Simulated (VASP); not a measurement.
Runs of VASP 6.6.1 on MgO. The structure is that of space group P-6m2 (No. 187), or close to it. The cells are those of the table. 

```csv
potentials or basis,cell,cutoff (eV),second run,gap on the mesh (eV),pressure (GPa)
"VASP PAW LDA potentials, release 64 (Mg, O)","a = 2.938, b = 2.938, c = 2.599 Å, angles 90.0, 90.0, 120.0°, 2 atoms",520,-,2.97,(c)
"VASP PAW LDA potentials, release 64 (Mg, O)","a = 2.938, b = 2.938, c = 2.760 Å, angles 90.0, 90.0, 120.0°, 2 atoms",520,-,2.64,(a)
"VASP PAW LDA potentials, release 64 (Mg_sv, O)","a = 2.982, b = 2.982, c = 2.720 Å, angles 90.0, 90.0, 120.0°, 2 atoms",600,valence_matched,2.65,(b)
"VASP PAW LDA potentials, release 64 (Mg, O)","a = 3.026, b = 3.026, c = 2.720 Å, angles 90.0, 90.0, 120.0°, 2 atoms",520,-,2.34,-18.1
"VASP PAW LDA potentials, release 64 (Mg, O)","a = 2.850, b = 2.850, c = 2.680 Å, angles 90.0, 90.0, 120.0°, 2 atoms",520,-,3.32,-3.4
```

Alike in all rows: task single point; level LDA; no spin polarisation; k mesh 9 × 9 × 8; smearing gaussian 0.05 eV.

Fill in the values left out.

(a) -14.7; (b) -14.2; (c) -6.3.

Caveats: the cutoff is under 1.25 times the usual one of these potentials, so pressure, stress and relaxed cells hold a basis-set (Pulay) error (some runs).

A k mesh can miss the band edges.

The runs don't all hold the same shells in valence.

Refining the calculation:

There is a fault in the input of one of the VASP runs behind these results (MgO, LDA, 9×9×8 mesh, Mg_sv). ENCUT = 600 eV leaves little margin over the default cutoff (ENMAX) of the Mg_sv potential. An incomplete basis shows most in the stress, where it acts as a false pressure (Pulay stress), and so also in a relaxed cell. The usual choice for stresses is about 1.3 times the largest ENMAX.

The run was repeated with this line in the INCAR, and nothing else changed:

```
ENCUT = 650
```

|  | first run | second run |
| --- | --- | --- |
| pressure (GPa) | -14.19 | -14.51 |
| gap on the k mesh (eV) | 2.65 | 2.65 |

With the change the pressure falls by 0.32 GPa. As far as this setting goes, the second run's values are the better ones. The other settings and the input cell are as before, and weren't tested.

Both runs used VASP 6.6.1, the later one in a build with local bug fixes that don't change this comparison. The second took 9.6 s on one core of an Intel Xeon 6975P-C, on a shared host.

The runs were launched with `mpirun -np 1 vasp_std > vasp.out`.
